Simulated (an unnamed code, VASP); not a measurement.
# SiSe2: VASP beside the unnamed code, part 2 of 2

Wanted: the spread between two codes on one cell, functional and k mesh. The cell is taken from a series of runs on this material, whose earlier steps may have relaxed, scaled, displaced or heated it; both programs get it as it stands.

VASP 6.6.1 and the unnamed code.

So far: Starting point; the unnamed code: zone-centre phonons, PBE.

### Step 3. VASP: zone-centre phonons, PBE

Level of this step: PBE; plane waves and PAW (Si, Se) (VASP).

The same cell, functional, mesh and smearing now go to VASP, with its own data sets.

Lines of VASP's logs that name or quote its potential files are left out.

File INCAR:

```
SYSTEM = SiSe2
PREC = Accurate
ENCUT = 500
EDIFF = 1E-08
NELM = 120
ISMEAR = 1
SIGMA = 0.2
LREAL = .FALSE.
ALGO = Normal
GGA = PE
NBANDS = 14
LORBIT = 11
LWAVE = .FALSE.
LCHARG = .FALSE.
ISIF = 2
LDIPOL = .TRUE.
IDIPOL = 3
DIPOL = 0.5 0.5 0.328
LVHAR = .TRUE.
IBRION = 8
LASPH = .TRUE.
GGA_COMPAT = .FALSE.
NELMDL = -8
KPAR = 2
```

File POSCAR:

```
SiSe2
1.0
    3.5389911136      0.0000000000      0.0000000000
   -1.7694955568      2.9755885516      0.0000000000
    0.0000000000      0.0000000000     30.4600000000
Si Se
1 2
Direct
    0.3333782683      0.6667565367      0.3282994091
    0.6666441992      0.3332883983      0.3804508889
    0.6666441992      0.3332883983      0.2761479293
```

File KPOINTS:

```
Automatic mesh
0
Gamma
15 15 1
0 0 0
```

Potentials, in the order of the species: Si and Se (PBE family, release 64).

Launch:

```
> mpirun -np 2 vasp_std
```

Numbers of over 12 decimals in the logs are rounded to 6 here.

The log of the run:

```text
[banner, memory and clock lines left out]
running    2 mpi-ranks, on    1 nodes
 distrk:  each k-point on    1 cores,    2 groups
 distr:  one band on    1 cores,    1 groups

 POSCAR found type information on POSCAR SiSe
 POSCAR found :  2 types and       3 ions
 LDA part: xc-table for (Slater+PW92), standard interpolation
 POSCAR, INCAR and KPOINTS ok, starting setup
 FFT: planning ... GRIDC
 FFT: planning ... GRID_SOFT
 FFT: planning ... GRID
 WAVECAR not read
 entering main loop
       N       E                     dE             d eps       ncg     rms          rms(c)
DAV:   1     0.117493928890E+03    0.11749E+03   -0.44332E+03  1792   0.743E+02
DAV:   2     0.219086367520E+01   -0.11530E+03   -0.10692E+03  3026   0.132E+02
DAV:   3    -0.119534353625E+02   -0.14144E+02   -0.13845E+02  2478   0.597E+01
DAV:   4    -0.123395718696E+02   -0.38614E+00   -0.38385E+00  2354   0.119E+01
DAV:   5    -0.123472967173E+02   -0.77248E-02   -0.77201E-02  2370   0.169E+00
DAV:   6    -0.123475448758E+02   -0.24816E-03   -0.24815E-03  2428   0.319E-01
DAV:   7    -0.123475535380E+02   -0.86622E-05   -0.86623E-05  2496   0.550E-02
DAV:   8    -0.123475539301E+02   -0.39215E-06   -0.39193E-06  2640   0.108E-02    0.533E+00
DAV:   9    -0.122073484408E+02    0.14021E+00   -0.14997E-01  2158   0.217E+00    0.316E+00
DAV:  10    -0.121803401764E+02    0.27008E-01   -0.11902E-01  2314   0.195E+00    0.407E-01
DAV:  11    -0.121801491518E+02    0.19102E-03   -0.94685E-03  2248   0.593E-01    0.292E-01
DAV:  12    -0.121801385801E+02    0.10572E-04   -0.78098E-04  2548   0.181E-01    0.108E-01
DAV:  13    -0.121801827185E+02   -0.44138E-04   -0.17139E-04  2428   0.809E-02    0.356E-02
DAV:  14    -0.121802213902E+02   -0.38672E-04   -0.55114E-05  2290   0.443E-02    0.152E-02
[...]
DAV:  21    -0.121803625186E+02   -0.19027E-05   -0.22656E-08  2246   0.483E-04    0.300E-04
DAV:  22    -0.121803643576E+02   -0.18390E-05   -0.21736E-08  2182   0.485E-04    0.120E-04
DAV:  23    -0.121803647397E+02   -0.38212E-06   -0.89815E-09  2064   0.270E-04    0.130E-04
DAV:  24    -0.121803651702E+02   -0.43054E-06   -0.12901E-09  1762   0.177E-04    0.812E-05
DAV:  25    -0.121803653522E+02   -0.18194E-06   -0.21573E-11  1748   0.105E-04    0.673E-05
DAV:  26    -0.121803654662E+02   -0.11403E-06    0.49361E-10  1670   0.754E-05    0.876E-06
DAV:  27    -0.121803654957E+02   -0.29477E-07    0.96740E-10  1748   0.424E-05    0.609E-06
DAV:  28    -0.121803655022E+02   -0.65695E-08    0.11490E-09  1580   0.215E-05
   1 F= -.12180366E+02 E0= -.12180134E+02  d E =-.694789E-03
 Linear response reoptimize wavefunctions to high precision
DAV:   1    -0.121803655054E+02   -0.31312E-08    0.11691E-09  1568   0.127E-05
DAV:   2    -0.121803655054E+02   -0.10459E-10    0.11805E-09  1700   0.579E-06
DAV:   3    -0.121803655054E+02    0.15916E-10    0.11841E-09  1544   0.263E-06
 Linear response DOF=           6
 Linear response progress:
  Degree of freedom:   1/  6
       N       E                     dE             d eps       ncg     rms          rms(c)
RMM:   1    -0.162263195376E-01   -0.16226E-01    0.50841E-03  7509   0.798E-01
RMM:   2    -0.145435547514E-01    0.16828E-02   -0.10419E-03  5160   0.194E-01    0.681E-02
RMM:   3    -0.145078080028E-01    0.35747E-04   -0.37093E-05  5079   0.379E-02    0.402E-02
RMM:   4    -0.144813177907E-01    0.26490E-04   -0.19217E-05  5106   0.303E-02    0.426E-03
RMM:   5    -0.144617225437E-01    0.19595E-04   -0.78796E-07  5449   0.567E-03    0.165E-03
RMM:   6    -0.144529122151E-01    0.88103E-05   -0.14294E-07  5578   0.199E-03    0.555E-04
RMM:   7    -0.144536473877E-01   -0.73517E-06   -0.11123E-08  5498   0.734E-04    0.965E-05
RMM:   8    -0.144535227417E-01    0.12465E-06    0.10191E-08  5735   0.139E-04    0.318E-05
RMM:   9    -0.144536457670E-01   -0.12303E-06    0.55128E-09  5622   0.646E-05    0.643E-06
RMM:  10    -0.144536220198E-01    0.23747E-07    0.36917E-09  5805   0.136E-05    0.358E-06
RMM:  11    -0.144536255643E-01   -0.35445E-08   -0.29446E-09  5596   0.914E-06    0.736E-07
 first order change of Fermi-energy   0.15232E-03
 force on displaced ion       1 direction 1 :  -2.790  -0.001   0.000
 Linear response progress:
  Degree of freedom:   2/  6
       N       E                     dE             d eps       ncg     rms          rms(c)
RMM:   1    -0.160477297463E-01   -0.16048E-01    0.50632E-03  4228   0.797E-01
RMM:   2    -0.143553431350E-01    0.16924E-02   -0.10575E-03  2903   0.195E-01    0.686E-02
RMM:   3    -0.143188885461E-01    0.36455E-04   -0.38705E-05  2863   0.379E-02    0.404E-02
RMM:   4    -0.142914534767E-01    0.27435E-04   -0.19375E-05  2924   0.298E-02    0.437E-03
RMM:   5    -0.142744924044E-01    0.16961E-04   -0.79852E-07  3116   0.551E-03    0.178E-03
RMM:   6    -0.142647980472E-01    0.96944E-05   -0.17877E-07  3126   0.220E-03    0.535E-04
RMM:   7    -0.142653387957E-01   -0.54075E-06   -0.19349E-08  3148   0.725E-04    0.130E-04
RMM:   8    -0.142653204090E-01    0.18387E-07   -0.98194E-10  3243   0.159E-04    0.351E-05
RMM:   9    -0.142654500216E-01   -0.12961E-06    0.10991E-10  3179   0.728E-05    0.104E-05
RMM:  10    -0.142654316212E-01    0.18400E-07   -0.25528E-10  3286   0.190E-05    0.691E-06
RMM:  11    -0.142654205885E-01    0.11033E-07   -0.52880E-10  3191   0.306E-05    0.423E-06
[...]
RMM:  11    -0.288462964943E-01   -0.78893E-05   -0.29753E-07  3280   0.134E-03    0.408E-04
RMM:  12    -0.288469802308E-01   -0.68374E-06    0.43126E-08  3424   0.639E-04    0.157E-04
RMM:  13    -0.288471572870E-01   -0.17706E-06    0.11258E-07  3333   0.436E-04    0.737E-05
RMM:  14    -0.288471857772E-01   -0.28490E-07    0.26730E-08  3507   0.267E-04    0.517E-05
RMM:  15    -0.288465534976E-01    0.63228E-06    0.21488E-08  3505   0.192E-04    0.291E-05
RMM:  16    -0.288459917394E-01    0.56176E-06   -0.32744E-08  3499   0.106E-04    0.142E-05
RMM:  17    -0.288457399523E-01    0.25179E-06   -0.20603E-08  3439   0.371E-05    0.707E-06
RMM:  18    -0.288454622486E-01    0.27770E-06   -0.33715E-08  3446   0.291E-05    0.586E-06
RMM:  19    -0.288454102725E-01    0.51976E-07   -0.25025E-08  3022   0.864E-06    0.121E-06
RMM:  20    -0.288453986016E-01    0.11671E-07   -0.18810E-08  2952   0.574E-06    0.148E-06
RMM:  21    -0.288454001801E-01   -0.15785E-08   -0.67351E-09  2379   0.249E-06    0.477E-07
 first order change of Fermi-energy   0.12660E+00
 force on displaced ion       1 direction 3 :   0.000   0.001  -6.490
 Linear response progress:
  Degree of freedom:   4/  6
       N       E                     dE             d eps       ncg     rms          rms(c)
RMM:   1    -0.744578406813E-01   -0.74458E-01    0.52825E-02  7425   0.158E+00
RMM:   2    -0.746779742774E-01   -0.22013E-03   -0.25207E-03  5029   0.298E-01    0.101E-01
RMM:   3    -0.749394270696E-01   -0.26145E-03   -0.12874E-04  5181   0.646E-02    0.555E-02
RMM:   4    -0.753807106134E-01   -0.44128E-03   -0.68780E-05  5192   0.463E-02    0.739E-03
RMM:   5    -0.753661654983E-01    0.14545E-04   -0.30100E-06  5529   0.987E-03    0.244E-03
RMM:   6    -0.753665650100E-01   -0.39951E-06   -0.90586E-08  5715   0.194E-03    0.115E-03
RMM:   7    -0.753748944214E-01   -0.83294E-05   -0.24860E-08  5327   0.983E-04    0.243E-04
RMM:   8    -0.753766778244E-01   -0.17834E-05    0.95859E-09  5782   0.312E-04    0.727E-05
RMM:   9    -0.753768067901E-01   -0.12897E-06    0.28631E-08  5789   0.877E-05    0.359E-05
RMM:  10    -0.753767062714E-01    0.10052E-06    0.62037E-09  5554   0.711E-05    0.118E-05
RMM:  11    -0.753768243179E-01   -0.11805E-06   -0.19389E-08  5956   0.174E-05    0.510E-06
RMM:  12    -0.753768595470E-01   -0.35229E-07    0.10291E-08  5362   0.116E-05    0.626E-07
RMM:  13    -0.753768551730E-01    0.43740E-08    0.76367E-10  5030   0.395E-06    0.271E-07
 first order change of Fermi-energy  -0.43268E-04
 force on displaced ion       2 direction 1 :   1.333  -0.001   0.001
 Linear response progress:
  Degree of freedom:   5/  6
       N       E                     dE             d eps       ncg     rms          rms(c)
RMM:   1    -0.738535251680E-01   -0.73854E-01    0.50437E-02  4185   0.157E+00
RMM:   2    -0.739261743207E-01   -0.72649E-04   -0.24548E-03  2857   0.297E-01    0.996E-02
RMM:   3    -0.741878593495E-01   -0.26169E-03   -0.12164E-04  2952   0.630E-02    0.551E-02
RMM:   4    -0.746254074276E-01   -0.43755E-03   -0.66841E-05  3004   0.453E-02    0.801E-03
RMM:   5    -0.746231606518E-01    0.22468E-05   -0.32999E-06  3201   0.882E-03    0.484E-03
RMM:   6    -0.746111543965E-01    0.12006E-04   -0.65115E-07  3098   0.450E-03    0.140E-03
RMM:   7    -0.746186786783E-01   -0.75243E-05   -0.23888E-08  3259   0.120E-03    0.394E-04
RMM:   8    -0.746228496793E-01   -0.41710E-05    0.80327E-10  3011   0.479E-04    0.904E-05
RMM:   9    -0.746232711039E-01   -0.42142E-06    0.94902E-11  3276   0.176E-04    0.367E-05
RMM:  10    -0.746232144035E-01    0.56700E-07   -0.45254E-09  3282   0.629E-05    0.977E-06
RMM:  11    -0.746233334975E-01   -0.11909E-06    0.37967E-09  3332   0.224E-05    0.656E-06
RMM:  12    -0.746233479930E-01   -0.14495E-07    0.15548E-08  3304   0.267E-05    0.369E-06
RMM:  13    -0.746233495230E-01   -0.15300E-08    0.20016E-08  3458   0.184E-05    0.209E-06
 first order change of Fermi-energy  -0.10696E-01
 force on displaced ion       2 direction 2 :  -0.000   0.942  -0.187
 Linear response progress:
  Degree of freedom:   6/  6
       N       E                     dE             d eps       ncg     rms          rms(c)
RMM:   1    -0.117851448677E+00   -0.11785E+00    0.24935E-01  4922   0.188E+00
RMM:   2    -0.117740277033E+00    0.11117E-03   -0.52916E-03  3135   0.529E-01    0.210E-01
RMM:   3    -0.115394464822E+00    0.23458E-02   -0.96324E-03  3318   0.282E-01    0.172E-01
[... 15 lines left out ...]
RMM:  19    -0.114156066503E+00   -0.27557E-07   -0.23386E-08  3134   0.135E-05    0.143E-06
RMM:  20    -0.114156097425E+00   -0.30921E-07   -0.17926E-10  2987   0.710E-06    0.136E-06
RMM:  21    -0.114156191485E+00   -0.94060E-07   -0.47766E-09  2968   0.679E-06    0.642E-07
RMM:  22    -0.114156232581E+00   -0.41096E-07   -0.10974E-08  2763   0.434E-06    0.332E-07
RMM:  23    -0.114156260942E+00   -0.28361E-07   -0.12568E-09  2573   0.343E-06    0.128E-07
RMM:  24    -0.114156268071E+00   -0.71296E-08    0.13228E-09  1951   0.266E-06    0.639E-08
 first order change of Fermi-energy   0.46242E+00
 force on displaced ion       2 direction 3 :   0.000  -0.186 -13.406
 Linear response finished
```

Parts of OUTCAR (step 3):

```text
ion  position               nearest neighbor table
   1  0.333  0.667  0.328-   3 2.54   2 2.54   3 2.58   2 2.58   3 2.58   2 2.58
   2  0.667  0.333  0.380-   1 2.54   1 2.58   1 2.58
   3  0.667  0.333  0.276-   1 2.54   1 2.58   1 2.58

  LATTYP: Found a base centered orthorhombic cell.
 ALAT       =     3.5389911136
 B/A-ratio  =     1.6816027258
 C/A-ratio  =     8.6069727282

 Subroutine GETGRP returns: Found  4 space group operations
 (whereof  2 operations were pure point group operations)

The static configuration has the point symmetry C_1h.
 The point group associated with its full space group is C_2v.

 Found     64 irreducible k-points:

   k-points           NKPTS =     64   k-points in BZ     NKDIM =     64   number of bands    NBANDS=     14

   dimension x,y,z NGX =    28 NGY =   28 NGZ =  224
   dimension x,y,z NGXF=    56 NGYF=   56 NGZF=  448

   ENCUT  =  500.0 eV  36.75 Ry    6.06 a.u.   6.45  6.31 55.54*2*pi/ulx,y,z

   NELECT =      16.0000    total number of electrons

 k-points in reciprocal lattice and weights: Automatic mesh
   0.00000000  0.00000000  0.00000000       0.004
   0.06666667 -0.00000000  0.00000000       0.018
   0.13333333 -0.00000000  0.00000000       0.018
   0.20000000 -0.00000000  0.00000000       0.018
   0.26666667 -0.00000000  0.00000000       0.018
   0.33333333 -0.00000000  0.00000000       0.018
   0.40000000 -0.00000000  0.00000000       0.018
   0.46666667 -0.00000000  0.00000000       0.018
   0.00000000  0.06666667  0.00000000       0.009
[...]
0.00000000  0.46666667  0.00000000       0.009
   0.06666667  0.46666667  0.00000000       0.009

 dipolmoment           0.000000      0.000000      0.000000 electrons x Angstroem

 average (electrostatic) potential at core
       1 -94.0216       2 -61.5859       3 -61.5859

  Total       -1.5306671     -0.4594641      0.0566813      0.0000000      0.0000000      0.0000000
  in kB       -7.6455562     -2.2949853      0.2831185      0.0000000      0.0000000      0.0000000
  external PRESSURE =      -3.2191410 kB  Pullay stress =       0.0000000 kB

  energy-cutoff  :      500.00
  volume of cell :      320.76
      direct lattice vectors                 reciprocal lattice vectors
     3.538991114  0.000000000  0.000000000     0.282566406  0.168033984  0.000000000
    -1.769495557  2.975588552  0.000000000     0.000000000  0.336067969  0.000000000
     0.000000000  0.000000000 30.460000000     0.000000000  0.000000000  0.032829941

 POSITION                                       TOTAL-FORCE (eV/Angst)
 -----------------------------------------------------------------------------------
     -0.00000      1.98399     10.00000        -0.000000     -0.001415      0.000000
      1.76950      0.99173     11.58853         0.000000      0.000707      0.019313
      1.76950      0.99173      8.41147         0.000000      0.000707     -0.019313
 -----------------------------------------------------------------------------------
    total drift:                                0.000000     -0.000190     -0.000001

 Eigenvectors and eigenvalues of the dynamical matrix
 ----------------------------------------------------

   1 f  =   10.283348 THz    64.612184 2PiTHz  343.015582 cm-1    42.528493 meV
             X         Y         Z           dx          dy          dz
     -0.000000  1.983993 10.000000    -0.000000    0.000000   -0.759698
      1.769496  0.991729 11.588534     0.000000    0.006266    0.459772
      1.769496  0.991729  8.411466     0.000000   -0.006266    0.459772

   2 f  =    6.704519 THz    42.125734 2PiTHz  223.638676 cm-1    27.727650 meV
             X         Y         Z           dx          dy          dz
     -0.000000  1.983993 10.000000    -0.000000   -0.211016   -0.000000
      1.769496  0.991729 11.588534     0.000000    0.062815    0.688324
      1.769496  0.991729  8.411466     0.000000    0.062815   -0.688324

   3 f  =    6.015837 THz    37.798619 2PiTHz  200.666725 cm-1    24.879492 meV
             X         Y         Z           dx          dy          dz
     -0.000000  1.983993 10.000000     0.000000   -0.896919   -0.000000
      1.769496  0.991729 11.588534    -0.000000    0.267505   -0.161893
      1.769496  0.991729  8.411466    -0.000000    0.267505    0.161893

   4 f  =    5.346470 THz    33.592861 2PiTHz  178.339038 cm-1    22.111213 meV
             X         Y         Z           dx          dy          dz
     -0.000000  1.983993 10.000000     0.921535   -0.000000   -0.000000
      1.769496  0.991729 11.588534    -0.274566   -0.000000    0.000000
      1.769496  0.991729  8.411466    -0.274566   -0.000000   -0.000000

   5 f/i=    0.001022 THz     0.006423 2PiTHz    0.034100 cm-1     0.004228 meV
             X         Y         Z           dx          dy          dz
     -0.000000  1.983993 10.000000    -0.000000   -0.388599   -0.000000
      1.769496  0.991729 11.588534    -0.000000   -0.651533   -0.000108
      1.769496  0.991729  8.411466    -0.000000   -0.651533    0.000108

   6 f/i=    0.001621 THz     0.010187 2PiTHz    0.054081 cm-1     0.006705 meV
             X         Y         Z           dx          dy          dz
     -0.000000  1.983993 10.000000     0.388296   -0.000000    0.000000
      1.769496  0.991729 11.588534     0.651624   -0.000000   -0.000000
      1.769496  0.991729  8.411466     0.651624   -0.000000    0.000000

   7 f/i=    3.255519 THz    20.455031 2PiTHz  108.592435 cm-1    13.463740 meV
             X         Y         Z           dx          dy          dz
     -0.000000  1.983993 10.000000    -0.000000   -0.000000    0.587803
      1.769496  0.991729 11.588534    -0.000000   -0.295774    0.489654
      1.769496  0.991729  8.411466     0.000000    0.295774    0.489654

   8 f/i=    3.397506 THz    21.347162 2PiTHz  113.328615 cm-1    14.050951 meV
             X         Y         Z           dx          dy          dz
     -0.000000  1.983993 10.000000     0.000000    0.000000   -0.278114
      1.769496  0.991729 11.588534     0.000000   -0.642245   -0.221016
      1.769496  0.991729  8.411466    -0.000000    0.642245   -0.221016

   9 f/i=    3.544110 THz    22.268299 2PiTHz  118.218780 cm-1    14.657254 meV
             X         Y         Z           dx          dy          dz
     -0.000000  1.983993 10.000000    -0.000000   -0.000000   -0.000000
      1.769496  0.991729 11.588534    -0.707107   -0.000000   -0.000000
      1.769496  0.991729  8.411466     0.707107    0.000000   -0.000000

 ELASTIC MODULI CONTR FROM IONIC RELAXATION (kBar)
 Direction    XX          YY          ZZ          XY          YZ          ZX
 --------------------------------------------------------------------------------
 XX          -2.0247     -1.3243    -20.1711     -0.0000      0.0000     -0.0000
 YY          -1.3243     -0.8732    -14.2092     -0.0000      0.0000     -0.0000
 ZZ         -20.1711    -14.2092   -347.6535      0.0000      0.0000     -0.0000
 XY          -0.0000     -0.0000      0.0000     -0.6157     -0.0000     -0.0000
 YZ           0.0000      0.0000      0.0000     -0.0000     -0.0377     -0.0000
 ZX          -0.0000     -0.0000     -0.0000     -0.0000     -0.0000      0.0000
 --------------------------------------------------------------------------------

 vacuum level on the upper side and lower side of the slab         2.058         2.058
```

Energies printed during the response cycles are not total energies of the cell.

### Step 4. Comparison

Known differences besides the potentials themselves: the unnamed code cuts the interaction across the vacuum, VASP repeats the sheet with a dipole correction (LDIPOL); the data sets hold 36 valence electrons in the unnamed code (on its PAW soft_1 files) and 16 in VASP; the cutoff is 420 eV in the unnamed code and 500 eV in VASP. Total energies have different zeros and are not compared.

The two programs side by side:

| quantity | unnamed code | VASP | difference |
| --- | --- | --- | --- |
| frequency 3 of the sorted lists (cm⁻¹) | 0.0 | -108.6 | +108.6 |

That frequency is where the two lists differ most. Here are all the zone-centre modes by rising frequency (cm⁻¹; imaginary ones negative). Three are rigid translations and should lie at zero:

| program | modes |
| --- | --- |
| unnamed code | -118.0, -112.5, 0.0, 0.0, 0.0, 177.2, 199.8, 222.8, 355.3 |
| VASP | -118.2, -113.3, -108.6, -0.1, 0.0, 178.3, 200.7, 223.6, 343.0 |

Not compared: the zone-centre modes one by one (VASP has an acoustic mode far from zero). Where the cell holds vacuum, a pressure given here is an average over it and none of the material.

### Step 5. What came out

* difference in frequency 3 of the sorted lists (zone-centre phonons, PBE): 109 cm⁻¹

The difference in frequency 3 of the sorted lists is 109 cm⁻¹ (zone-centre phonons, PBE). The data sets hold unlike numbers of valence electrons (36 in the unnamed code and 16 in VASP), so part of the differences may come from the potentials. What causes the difference of the zone-centre phonons, PBE pair stays open here. How closely two codes agree says nothing of how well the functional describes the real material.

### Rerun: the dipole correction in a response run

The input of VASP's phonon run in step 3 combines linear response (IBRION = 8) with the dipole correction (LDIPOL). VASP doesn't warn of that, but in this version the combination can spoil the modes that move atoms along the normal. The modes show it: a free slab can be moved in any direction at no cost, so three of them must be zero, yet only two lie within 10 cm⁻¹ of zero.

The rerun leaves the dipole correction out. Changes to INCAR:

```diff
-LDIPOL = .TRUE.
-IDIPOL = 3
-DIPOL = 0.5 0.5 0.328
-LVHAR = .TRUE.
-KPAR = 2
+KPAR = 8
```

KPAR shares the k points among the ranks. The runs side by side:

| run | LDIPOL |
| --- | --- |
| first run | on |
| rerun | off |
| finite displacements | on |

The modes in cm⁻¹, with imaginary ones negative and each column sorted, so that a row need not be the same vibration throughout:

| no. | first run | rerun | finite displacements | unnamed code, unchanged |
| --- | --- | --- | --- | --- |
| 1 | -118.2 | -118.2 | -118.2 | -118.0 |
| 2 | -113.3 | -112.5 | -112.6 | -112.5 |
| 3 | -108.6 | -0.1 | -0.1 | 0.0 |
| 4 | -0.1 | 0.0 | 0.0 | 0.0 |
| 5 | 0.0 | 0.0 | 0.0 | 0.0 |
| 6 | 178.3 | 178.3 | 178.3 | 177.2 |
| 7 | 200.7 | 200.7 | 200.6 | 199.8 |
| 8 | 223.6 | 223.5 | 223.5 | 222.8 |
| 9 | 343.0 | 355.1 | 355.6 | 355.3 |

Finite displacements (IBRION = 6) are an independent check, and do work with the dipole correction. Row by row, the rerun and that check differ by at most 0.5 cm⁻¹. The first run was on 2 MPI ranks of AMD EPYC 9R45 (Zen 5), shared host. The new runs used another build of VASP 6.6.1, on 8 MPI ranks of AMD EPYC (Zen 3) in a virtual machine, shared host.

Row by row, the first run and the rerun differ most at no. 3 (-108.6 against -0.1 cm⁻¹) and no. 9 (343.0 against 355.1 cm⁻¹). Row by row, the rerun and the unnamed code differ by at most 1.2 cm⁻¹. The new values replace the first ones. The other numbers above are still those of the first settings.

[Lines on the potential files, build, host, timing and source positions are cut from VASP's logs without a mark.]

[Logs are printed without paths, hosts, clocks, repeated set-up lines and the standing remarks that a program may print on its own settings, such as how far it seeks lower states.]

[Hosts, paths, dates, database ids (printed as entryN), source tags and the programs' standing remarks are cut or masked in the printed files.]

[VASP runs that did not converge can be left out without a line of their own.]
